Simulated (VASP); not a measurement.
# GaAs (R3m) in VASP: dielectric tensor with r2SCAN

Aim: the dielectric tensor of GaAs with r2SCAN.

Program: VASP 6.6.1. These are calculated values, not measurements. Logs are shortened: lines on timing, memory, paths and dates and some standing lists are left out, and cuts for length are marked.

### Step 1. The cell of the first run

It takes space group R3m (No. 160, trigonal). The conventional cell has a = 3.886 Å, b = 3.886 Å, c = 9.948 Å, α = 90.00°, β = 90.00°, γ = 120.00°. Ga (site symmetry 3m) has 4 As at 2.41 to 2.45 Å within 3.2 Å. Within 3.2 Å of As (site symmetry 3m) lie 4 Ga at 2.41 to 2.45 Å.

### Step 2. Dielectric tensor, r2SCAN (epitaxial 111 strain -3.0%)

Input file INCAR:

```
  PREC = Accurate
  ENCUT = 520
  EDIFF = 1E-8
  ISMEAR = 0
  SIGMA = 0.01
  LREAL = F
  LASPH = T
  NELM = 60
  ALGO = Normal
  ISIF = 2
  LWAVE = F
  LCHARG = F
  METAGGA = R2SCAN
  LMIXTAU = T
  LCALCEPS = T
```

Input file KPOINTS:

```
Automatic mesh
0
Gamma
  6 6 6
```

Input file POSCAR:

```
GaAs
1.0
    0.0825090147      2.8306015573      2.8306015573
    2.8306015573      0.0825090147      2.8306015573
    2.8306015573      2.8306015573      0.0825090147
Ga As
1 1
Direct
    0.0020580243      0.0020580243      0.0020580243
    0.2479419757      0.2479419757      0.2479419757
```

Potentials or basis: VASP PAW PBE potentials, release 64 (Ga_d, As).

Command:

```sh
> cat potpaw_PBE.64/Ga_d/POTCAR potpaw_PBE.64/As/POTCAR > POTCAR
> mpirun -np 1 vasp_std > vasp.out
```

OUTCAR:

```text
PREC = Accurate
   ENCUT = 520
   EDIFF = 1E-8
   ISMEAR = 0
   LREAL = F
   LASPH = T
   NELM = 60
   ISIF = 2
   METAGGA = R2SCAN

 ion  position               nearest neighbor table
   1  0.002  0.002  0.002-   2 2.41   2 2.41   2 2.41   2 2.45
   2  0.248  0.248  0.248-   1 2.41   1 2.41   1 2.41   1 2.45

  LATTYP: Found a trigonal (rhomboedric) cell.
 ALAT       =     4.0039253352
 COS(alpha) =     0.5289242299

  Lattice vectors:

 A1 = (   0.0825090147,   2.8306015573,   2.8306015573)
 A2 = (   2.8306015573,   0.0825090147,   2.8306015573)
 A3 = (   2.8306015573,   2.8306015573,   0.0825090147)

Analysis of symmetry for initial positions (statically):
=====================================================================
 Subroutine PRICEL returns:
 Original cell was already a primitive cell.

 Routine SETGRP: Setting up the symmetry group for a
 trigonal (rhombohedral) supercell.

 Subroutine GETGRP returns: Found  6 space group operations
 (whereof  6 operations were pure point group operations)
 out of a pool of 12 trial point group operations.

The static configuration has the point symmetry C_3v.

Analysis of symmetry for dynamics (positions and initial velocities):
=====================================================================
 Subroutine PRICEL returns:
 Original cell was already a primitive cell.

 Routine SETGRP: Setting up the symmetry group for a
 trigonal (rhombohedral) supercell.

 Subroutine GETGRP returns: Found  6 space group operations
 (whereof  6 operations were pure point group operations)
 out of a pool of 12 trial point group operations.

The dynamic configuration has the point symmetry C_3v.

 Subroutine INISYM returns: Found  6 space group operations
 (whereof  6 operations are pure point group operations),
 and found     1 'primitive' translations

----------------------------------------------------------------------------------------

                                     Primitive cell

  volume of cell :      43.3766

  direct lattice vectors                    reciprocal lattice vectors
     0.082509015  2.830601557  2.830601557    -0.184558032  0.179330733  0.179330733
     2.830601557  0.082509015  2.830601557     0.179330733 -0.184558032  0.179330733
     2.830601557  2.830601557  0.082509015     0.179330733  0.179330733 -0.184558032

  length of vectors
     4.003925335  4.003925335  4.003925335     0.313656963  0.313656963  0.313656963

  position of ions in fractional coordinates (direct lattice)
     0.002058024  0.002058024  0.002058024
     0.247941976  0.247941976  0.247941976

  ion indices of the primitive-cell ions
   primitive index   ion index
                 1           1
                 2           2

----------------------------------------------------------------------------------------

 KPOINTS: Automatic mesh

Automatic generation of k-mesh.
 Grid dimensions read from file:
 generate k-points for:    6    6    6

 Generating k-lattice:

  Cartesian coordinates                     Fractional coordinates (reciprocal lattice)
    -0.030759672  0.029888455  0.029888455     0.166666667  0.000000000  0.000000000
     0.029888455 -0.030759672  0.029888455     0.000000000  0.166666667  0.000000000
     0.029888455  0.029888455 -0.030759672     0.000000000  0.000000000  0.166666667

  Length of vectors
     0.052276160  0.052276160  0.052276160

  Shift w.r.t. Gamma in fractional coordinates (k-lattice)
     0.000000000  0.000000000  0.000000000

 Subroutine IBZKPT returns following result:
 ===========================================

 Found     32 irreducible k-points:

 Following reciprocal coordinates:
[... 34 lines left out ...]
 SYSTEM =  unknown system
   PREC   = accura    normal or accurate (medium, high low for compatibility)
   ISTART =      0    job   : 0-new  1-cont  2-samecut
   ICHARG =      2    charge: 1-file 2-atom 10-const
   ISPIN  =      1    spin polarized calculation?
   LNONCOLLINEAR =      F non collinear calculations
   LSORBIT =      F    spin-orbit coupling
   LASPH  =      T    aspherical Exc in radial PAW
   ENCUT  =  520.0 eV  38.22 Ry    6.18 a.u.   7.44  7.44  7.44*2*pi/ulx,y,z
   NELM   =     60;   NELMIN=  2; NELMDL= -5     # of ELM steps
   EDIFF  = 0.1E-07   stopping-criterion for ELM
   LREAL  =      F    real-space projection
   EDIFFG = 0.1E-06   stopping-criterion for IOM
   NSW    =      0    number of steps for IOM
   IBRION =     -1    ionic relax: 0-MD 1-quasi-New 2-CG
   NFREE  =      0    steps in history (QN), initial steepest desc. (CG)
   ISIF   =      2    stress and relaxation
   ISYM   =      2    0-nonsym 1-usesym 2-fastsym
   POTIM  = 0.5000    time-step for ionic-motion
   TEBEG  =    0.0;   TEEND  =   0.0 temperature during run
   PSTRESS=    0.0 pullay stress
   NELECT =      18.0000    total number of electrons
   NUPDOWN=      -1.0000    fix difference up-down
   EMIN   =  10.00;   EMAX   =-10.00  energy-range for DOS
   EFERMI =   0.00;   METHOD = LEGACY
   ISMEAR =     0;   SIGMA  =   0.01  broadening in eV -4-tet -1-fermi 0-gaus
   EFERMI_NEDOS =   21; number of points for ismear=-14 and -15
   IALGO  =     38    algorithm
   IMIX   =      4    mixing-type and parameters
     AMIX     =   0.40;   BMIX     =  1.00
     AMIX_MAG =   1.60;   BMIX_MAG =  1.00
  volume/ion in A,a.u.               =      21.69       146.36
  Fermi-wavevector in a.u.,A,eV,Ry     =   1.221089  2.307523 20.287070  1.491058
  Thomas-Fermi vector in A             =   2.356283
   LORBIT       =      0    0 simple, 1 ext, 2 COOP (PROOUT), +10 PAW based schemes
   METAGGA = R2SCAN    functional components
   LHFCALC =     F    Hartree Fock is set to
   AEXX    =    0.0000 exact exchange contribution
   IVDW    =     0    specifies the selected vdW correction
   LEPSILON=     F    determine dielectric tensor
   LRPA    =     F    only Hartree local field effects (RPA)
   LRPA       =     F
 non-spin polarized calculation
 Gauss-broadening in eV      SIGMA  =   0.01
  energy-cutoff  :      520.00
  volume of cell :       43.38
 maximum number of plane-waves:      1184
 NGX is ok and might be reduce to    30
   NGX = 15   NGY = 15   NGZ = 15

 number of electron      18.0000005 magnetization

 Free energy of the ion-electron system (eV)
  ---------------------------------------------------
  ext. energy  EPLUGINS =         0.00000000
  ---------------------------------------------------
  free energy    TOTEN  =       -26.98662078 eV

  energy without entropy =      -26.98662078  energy(sigma->0) =      -26.98662078

 E-fermi :   4.2729     XC(G=0): -10.4511

 val. band max:        4.2222259271   @ k =   0.0000   0.0000   0.0000
 cond. band min:   10000.0000000000   @ k =   0.0000   0.0000   0.0000
 fundamental gap:   9995.7777740729
 Fermi energy:         4.2729377778

 k-point     1 :       0.0000    0.0000    0.0000
  band No.  band energies     occupation
      1     -11.2423      2.00000
      2     -11.2414      2.00000
      3     -11.2395      2.00000
      4     -11.1402      2.00000
      5     -11.1402      2.00000
      6      -9.4386      2.00000
      7       3.7949      2.00000
      8       4.2220      2.00000
      9       4.2222      2.00000
     10   10000.0000      0.00000
     11   10000.0000      0.00000
     12   10000.0000      0.00000
     13   10000.0000      0.00000
[... 354 lines left out ...]
  band No.  band energies     occupation
      1     -11.3711      2.00000
      2     -11.1974      2.00000
      3     -11.1841      2.00000
      4     -11.1590      2.00000
      5     -11.1311      2.00000
      6      -6.5647      2.00000
      7      -2.9561      2.00000
      8       0.4007      2.00000
      9       0.6490      2.00000
     10   10000.0000      0.00000
     11   10000.0000      0.00000
     12   10000.0000      0.00000
     13   10000.0000      0.00000

 [... further k-points ...]

------------------------ aborting loop because EDIFF is reached ----------------------------------------

            Ionic dipole moment: p[ion]=(     7.27421     7.27421     7.27421 ) |e| Angst

 Total electronic dipole moment: p[elc]=(    -0.08745    -0.08745    -0.06529 ) |e| Angst

 MACROSCOPIC STATIC DIELECTRIC TENSOR (including local field effects)
 ------------------------------------------------------
          10.549806     0.305381     0.305381
           0.305381    10.549806     0.305381
           0.305381     0.305381    10.549806
 ------------------------------------------------------

 PIEZOELECTRIC TENSOR (including local field effects) (e Angst)
          XX          YY          ZZ          XY          YZ          ZX
  --------------------------------------------------------------------------------
  x     0.13712    -0.15809    -0.15809    -0.02884    -2.13755    -0.02882
  y    -0.15809     0.13712    -0.15809    -0.02882    -0.02884    -2.13755
  z    -0.15809    -0.15809     0.13712    -2.13755    -0.02882    -0.02884

 PIEZOELECTRIC TENSOR (including local field effects) (C/m^2)
          XX          YY          ZZ          XY          YZ          ZX
  --------------------------------------------------------------------------------
  x     0.05065    -0.05839    -0.05839    -0.01065    -0.78953    -0.01064
  y    -0.05839     0.05065    -0.05839    -0.01064    -0.01065    -0.78953
  z    -0.05839    -0.05839     0.05065    -0.78953    -0.01064    -0.01065

 BORN EFFECTIVE CHARGES (including local field effects) (in |e|, cummulative output)
 ---------------------------------------------------------------------------------
 ion    1
    1     2.06651     0.07507     0.07507
    2     0.07507     2.06651     0.07507
    3     0.07507     0.07507     2.06651
 ion    2
    1    -2.06651    -0.07507    -0.07507
    2    -0.07507    -2.06651    -0.07507
    3    -0.07507    -0.07507    -2.06651

  FORCE on cell =-STRESS in cart. coord.  units (eV):
  Direction    XX          YY          ZZ          XY          YZ          ZX
  --------------------------------------------------------------------------------------
  -------------------------------------------------------------------------------------
  Total        1.0798712      1.0798712      1.0798712     -0.5255989     -0.5255989     -0.5255989
  in kB       39.8866139     39.8866139     39.8866139    -19.4137611    -19.4137611    -19.4137611
  external PRESSURE =      39.8866139 kB  Pullay stress =       0.0000000 kB

 VOLUME and BASIS-vectors are now :
 -----------------------------------------------------------------------------
  energy-cutoff  :      520.00
  volume of cell :       43.38
      direct lattice vectors                 reciprocal lattice vectors
     0.082509015  2.830601557  2.830601557    -0.184558032  0.179330733  0.179330733
     2.830601557  0.082509015  2.830601557     0.179330733 -0.184558032  0.179330733
     2.830601557  2.830601557  0.082509015     0.179330733  0.179330733 -0.184558032

 POSITION                                       TOTAL-FORCE (eV/Angst)
 -----------------------------------------------------------------------------------
      0.01182      0.01182      0.01182        -0.004236     -0.004236     -0.004236
      1.42411      1.42411      1.42411         0.004236      0.004236      0.004236
 -----------------------------------------------------------------------------------
    total drift:                               -0.002517     -0.002517     -0.002518

  FREE ENERGIE OF THE ION-ELECTRON SYSTEM (eV)
  ---------------------------------------------------
  free  energy   TOTEN  =       -26.9866207832 eV

  energy  without entropy=      -26.9866207832  energy(sigma->0) =      -26.98662078
```

Wall time 49 min (1 thread of Intel Xeon Platinum 8375C at 2.90GHz (Ice Lake), shared host); peak memory 0.33 GiB.

What came out:

| Item | Value |
| --- | --- |
| Band gap on the k mesh | 1.09 eV |
| Electronic dielectric tensor (diagonal) | 10.55 |
| Born charges (mean of the diagonal) | Ga +2.07; As -2.07 e |

Electronic dielectric tensor:
```
10.55  0.31  0.31
 0.31 10.55  0.31
 0.31  0.31 10.55
```

Born effective charge tensors (e):
atom 1, Ga
```
2.07 0.08 0.08
0.08 2.07 0.08
0.08 0.08 2.07
```
atom 2, As
```
-2.07 -0.08 -0.08
-0.08 -2.07 -0.08
-0.08 -0.08 -2.07
```

Dipole moments of the cell (e·Å, modulo the quantum; the electronic one includes what the last applied field induces): ionic 7.274, 7.274, 7.274; electronic -0.087, -0.087, -0.065

Caveat: the cell differs from its parent crystal (epitaxial 111 strain -3.0%); the PAW data sets were made with another functional, which shifts forces and pressure a little. A k mesh can miss the band edges.

Where the log of VASP gives a gap of about 10000 eV, its empty bands hold a placeholder energy. The results here don't use that gap.

Refining the calculation:

The output of the VASP run above holds a warning:

```
One or more components of EFIELD_PEAD are too large for comfort. In
all probability, you are too near to the onset of Zener tunneling.
Possible SOLUTIONS:
) Choose a smaller electric field.
) Use a less dense grid of k-points.
```

The finite field is too strong for this gap and k mesh. Near the onset of Zener tunnelling the polarised state is no longer stable, and the response needn't be linear. A weaker field also needs a tight EDIFF, as the signal shrinks with it.

So the calculation was run again with this line in the INCAR, and nothing else changed:

```
EFIELD_PEAD = 0.002 0.002 0.002
```

The warning no longer appears.

|  | first run | second run |
| --- | --- | --- |
| electronic dielectric constant, mean of the diagonal | 10.55 | 10.41 |
| largest Born charge in size, mean of the diagonal (e) | 2.07 | 2.06 |

With the change the dielectric constant falls by 0.14 (1.3 %). The weaker field's signal is nearer the noise of the electronic convergence, so the difference is a guide to the uncertainty rather than a correction.

Both runs used VASP 6.6.1, the later one in a build with local bug fixes that don't change this comparison. The second took 13 min on one core of an Intel Xeon 6975P-C, on a shared host.
